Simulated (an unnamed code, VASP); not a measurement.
# PtSe2: VASP beside the unnamed code

Wanted: the spread between two codes on one cell, functional and k mesh. The cell is taken from a series of runs on this material, whose earlier steps may have relaxed, scaled, displaced or heated it; both programs get it as it stands.

Calculated with the unnamed code; plane waves, with VASP 6.6.1 beside it; PBE.

### Step 1. Set-up

The cell holds 3 atoms: 1 Pt and 2 Se. Cell: a = 3.636 Å, b = 3.663 Å, c = 30.460 Å, α = 90.0°, β = 90.0°, γ = 119.8°. Vacuum lies along c.

### Step 2. The unnamed code: zone-centre phonons, PBE

The unnamed code runs on its PAW soft_1 files.

Second derivatives magnify differences that forces hide, and they need a tight electronic threshold.

File input.yaml:

```yaml
crystal:
  lattice:
    - [3.6356522759, 0.0, 0.0]
    - [-1.817826138, 3.1800529026, 0.0]
    - [0.0, 0.0, 30.46]
  atoms:
    - { symbol: Pt, position: [0.3352145918, 0.6704291836, 0.3282994091] }
    - { symbol: Se, position: [0.6657260374, 0.3314520748, 0.376309319] }
    - { symbol: Se, position: [0.6657260374, 0.3314520748, 0.2802894991] }
  periodic: [true, true, false]
kpoints:
  mp_grid: { grid: [15, 15, 1] }
hamiltonian:
  xc: pbe
  pseudopotentials: { kind: paw, paw: { folder: soft_1 } }
scf:
  occupations: { method: methfessel_paxton, width: 0.2 }
output:
  eigenvalues: true
phonons:
  method: dfpt
```

Started as:

```console
> dft run input.yaml --threads 4 --pin off --max-ram 16384MiB --backend cpu --events-out ev --progress --plain --runs-dir out
```

Numbers of over 12 decimals in the logs are rounded to 6 here.

The log of the run:

```text
Warning: crystal.symmetry: narrowed to the stabiliser of the run's FFT grids — unitary ops 4 → 2. A phonons.method: dfpt run fills in the rows of the dynamical matrix that it does not solve by its symmetry operations, which is exact only for operations that map its FFT grids onto themselves: filled in by any other, the frequencies could depend on the order in which like atoms are typed, or, by more than the grids' own error, on where the crystal sits among the grids' points. Excluded: 2 operations. The run can therefore solve more perturbations, solve them on more k-points, or both, and cost more. [rest of the remark cut]
Engine: dft, aarch64-unknown-linux-gnu
Pseudopotentials: kind: paw
Pseudopotential: Pt, paw, valence charge 18, recommended cutoff 420 eV (normal), soft_1/Pt.paw
Pseudopotential: Se, paw, valence charge 16, recommended cutoff 420 eV (normal), soft_1/Se.paw
Functional definition: PBE
  parameter kappa = 0.804
  parameter beta = 0.066725
  exchange = pbe_x(kappa = kappa, mu = beta*pi^2/3)
  correlation = pbe_c(beta = beta)
Crystal: 3 atoms, lattice volume = 352.165 Å³
Basis set: ecut = 420 eV, 6837 PW (Γ), exchange–correlation on 50×50×432 points (8 copies of the dense FFT grid, shifted against one another)
Bands: 30, of which v1, the nominal top of the filled ones, is band 25 counted from 1 (24 counted from 0)
Symmetry: 4 space group operations
k-points: 64 of 225 (irreducible under 2 space group operations, time reversal used)
Non-local potential: Pt, projectors of the file, l = 0: 3, l = 1: 2, l = 2: 2, l = 3: 1
Non-local potential: Se, projectors of the file, l = 0: 2, l = 1: 2, l = 2: 3, l = 3: 1
PAW form: soft (Blöchl's): semilocal exchange-correlation on the pseudo side does not see the compensation charge
PAW one-centre angular grid: Pt, 590 points (default); XC on 64 Gauss nodes
PAW one-centre angular grid: Se, 590 points (default); XC on 64 Gauss nodes
Initial density: superposition of atomic densities (neutral atoms: chi_scale 0, normalization atom)
Initial wavefunctions: pseudopotential atomic-orbital guess
Functional: x = pbe(κ = 0.804, μ = 0.219515), c = pbe(β = 0.066725)
SCF iter   1: F=—  HF=-23463.245772 eV  |F-HF|=—  |Δ(HF+E_count)|=         —  Δρ=2.81e-2  dr2=3.04e0  ethr=3.10e-3  ⟨swp⟩=11.5  Hψ=11024  notcnv=0
preconditioner: auto → LDOS  [metal: Δε(μ)=0.017 eV  Ē_g=8.804 eV  σ=0.200 eV  W_gap=0.07  n_scr=18 (ndim 8)  ℏωp=9.3 eV  f_vac=0.780  D(μ)=2.51/eV (n_scr^D=10)  β→1.0]
SCF iter   2: F=—  HF=-23462.786913 eV  |F-HF|=—  |Δ(HF+E_count)|=   4.59e-1  S|Δr|=    0.00e0  Δρ=8.10e-3  dr2=2.69e-1  ethr=3.10e-3  ⟨swp⟩=3.0  Hψ=5019  notcnv=0
SCF iter   3: F=—  HF=-23462.725875 eV  |F-HF|=—  |Δ(HF+E_count)|=   6.10e-2  S|Δr|=    0.00e0  Δρ=3.66e-3  dr2=6.42e-2  ethr=5.38e-4  ⟨swp⟩=3.0  Hψ=4488  notcnv=0
SCF iter   4: F=—  HF=-23462.707129 eV  |F-HF|=—  |Δ(HF+E_count)|=   1.87e-2  S|Δr|=    0.00e0  Δρ=1.39e-3  dr2=7.43e-3  ethr=1.28e-4  ⟨swp⟩=4.0  Hψ=5197  notcnv=0
SCF iter   5: F=—  HF=-23462.705607 eV  |F-HF|=—  |Δ(HF+E_count)|=   1.52e-3  S|Δr|=    0.00e0  Δρ=2.53e-4  dr2=2.47e-4  ethr=1.49e-5  ⟨swp⟩=2.7  Hψ=3242  notcnv=0
SCF iter   6: F=—  HF=-23462.705606 eV  |F-HF|=—  |Δ(HF+E_count)|=   1.96e-6  S|Δr|=    0.00e0  Δρ=6.37e-5  dr2=1.90e-5  ethr=4.93e-7  ⟨swp⟩=3.0  Hψ=3768  notcnv=0
SCF iter   7: F=—  HF=-23462.705614 eV  |F-HF|=—  |Δ(HF+E_count)|=   8.20e-6  S|Δr|=    0.00e0  Δρ=6.07e-6  dr2=1.31e-7  ethr=3.80e-8  ⟨swp⟩=3.3  Hψ=3785  notcnv=0
SCF iter   8: F=—  HF=-23462.705708 eV  |F-HF|=—  |Δ(HF+E_count)|=   9.42e-5  S|Δr|=    0.00e0  Δρ=1.20e-6  dr2=7.00e-9  ethr=2.62e-10  ⟨swp⟩=4.0  Hψ=4741  notcnv=0
SCF iter   9: F=—  HF=-23462.705708 eV  |F-HF|=—  |Δ(HF+E_count)|=   2.23e-8  S|Δr|=    0.00e0  Δρ=3.79e-7  dr2=6.14e-10  ethr=1.40e-11  ⟨swp⟩=3.2  Hψ=4234  notcnv=0
SCF iter  10: F=—  HF=-23462.705708 eV  |F-HF|=—  |Δ(HF+E_count)|=   8.79e-9  S|Δr|=    0.00e0  Δρ=9.08e-8  dr2=3.73e-11  ethr=1.23e-12  ⟨swp⟩=3.3  Hψ=3586  notcnv=0
SCF iter  11: F=-23462.705708 eV  HF=-23462.705708 eV  |F-HF|=2.00e-10  |Δ(HF+E_count)|=  3.13e-10  S|Δr|=    0.00e0  Δρ=3.66e-8  dr2=6.45e-12  ethr=1.00e-12  ⟨swp⟩=15.3  Hψ=13907  notcnv=0
SCF 1 converged in 11 iterations: F = -23462.705708 eV  dr2 = 6.45e-12
  greatest PAW one-centre occupation: 1.000 electrons in one spin orbital (limit 2), on the Pt atom at site 0 (counted from 0), in its partial waves of l = 0
DFPT response loops at Γ: preconditioner auto → none (partly filled bands, converged f_vac=0.782); β = 0.50; Broyden in place of MSR1
SCF converged after 11 iterations
Stability not checked: this state was not tested for a lower state beside it, because cold or Methfessel-Paxton smearing, or corrected tetrahedra, fill the levels in a way that the test cannot read (fill_not_monotonic; see scf.lower_state_search)
Free energy (F): -23462.705708 eV
Harris-Foulkes:  -23462.705708 eV  (|F-HF|=2.00e-10)
Internal energy: -23462.704473 eV  (E = F + TS)
E sigma→0 (E₀):  -23462.705399 eV
Entropy (-TS):   -0.001235 eV (-0.412 meV/atom)
Fermi energy:    -4.704194 eV
Step filling:    the computed levels leave a gap of 0.0302 eV = 0.2 smearing widths at the electron count; against every level under it full and every level over it empty, smearing changes F+E_penalty+E_count by +0.434 meV and its σ→0 estimate by +0.743 meV
--- Per-component energies (eV) ---
  E_band       = -1843.675680
  E_kinetic    = 814.914525
  E_local      = -127812.234935  (includes V_loc(G=0)·N_el)
  E_nonlocal   = -502.838215
  E_hartree    = 63401.009349
  E_xc         = -400.428164
  E_vxc        = -449.306306  (∫ρ·V_xc dr)
  E_paw        = -13745.247470  (= ΣΔE_a)
  E_vpaw       = -696.229917  (= ΣTr[D̂ρ^β])
  E_aug_tail   = 0.000382  (compensation charges beyond the density's cutoff)
  E_ewald      = 54782.120055
  E_smearing   = -0.001235  (= −TS)
  E_closure    = 0.000000  (closes the sum)
  Σ components = -23462.705708   (vs F -23462.705708, Δ=0.00e0)
--- Band table (eV; the first three rows and the last of 64) ---
  k-point 0: bands = [... 21 lower, -7.1888, -6.1397, -4.1866, -4.1307, -3.9907, -3.8811, -2.1553, -0.4089, ... 1 higher]
  k-point 1: bands = [... 21 lower, -7.2421, -6.0855, -4.3191, -4.2336, -4.1418, -3.9839, -1.8496 (-1.8496°), -0.3432, ... 1 higher]
  k-point 2: bands = [... 21 lower, -7.4012, -5.9970, -4.6953, -4.6921, -4.2640, -4.0213, -1.2346 (-1.2346°), -0.1548, ... 1 higher]
  k-point 63: bands = [... 21 lower, -8.1259, -7.1841, -6.8416, -5.6176, -4.3686, -3.4795, -0.4396, 1.4218, ... 1 higher]
  ° read free of the cell's end (the report's vacuum.weakly_bound_levels)
--- Phonons (Γ-DFPT): 9 representative perturbations + reference, on 64 of 225 k-points (Σ response iterations 47) ---
  ASR residual: 2.231e-5 → 0.000e0 eV/Å²; symmetrization residual: 1.664e-5 eV/Å²
  The last average, over the group as it would stand without the narrowing to the FFT grids, took up to 5.391e-6 eV/Å² of the zone centre's force constants
  ASR residual per site (eV/Å²): 2.23e-5 1.34e-5 1.36e-5
  Γ frequencies (cm⁻¹): 0.00 0.00 0.00 101.13 101.87 103.97 104.10 128.05 191.31
  non-analytic LO–TO correction: not included (Born effective charges unavailable; polar crystals: no LO–TO splitting at Γ)
```

The job ended after 4.7 min (4 threads of Arm Neoverse V1, shared host; peak memory 2.3 GiB).

The column dr2 measures how far the density is from self-consistency, as an energy; F and HF (Harris–Foulkes) agree once it is small.

[end of part 1 of 2]

[Lines on the potential files, build, host, timing and source positions are cut from VASP's logs without a mark.]

[Logs are printed without paths, hosts, clocks, repeated set-up lines and the standing remarks that a program may print on its own settings, such as how far it seeks lower states.]

[Hosts, paths, dates, database ids (printed as entryN), source tags and the programs' standing remarks are cut or masked in the printed files.]

[VASP runs that did not converge can be left out without a line of their own.]
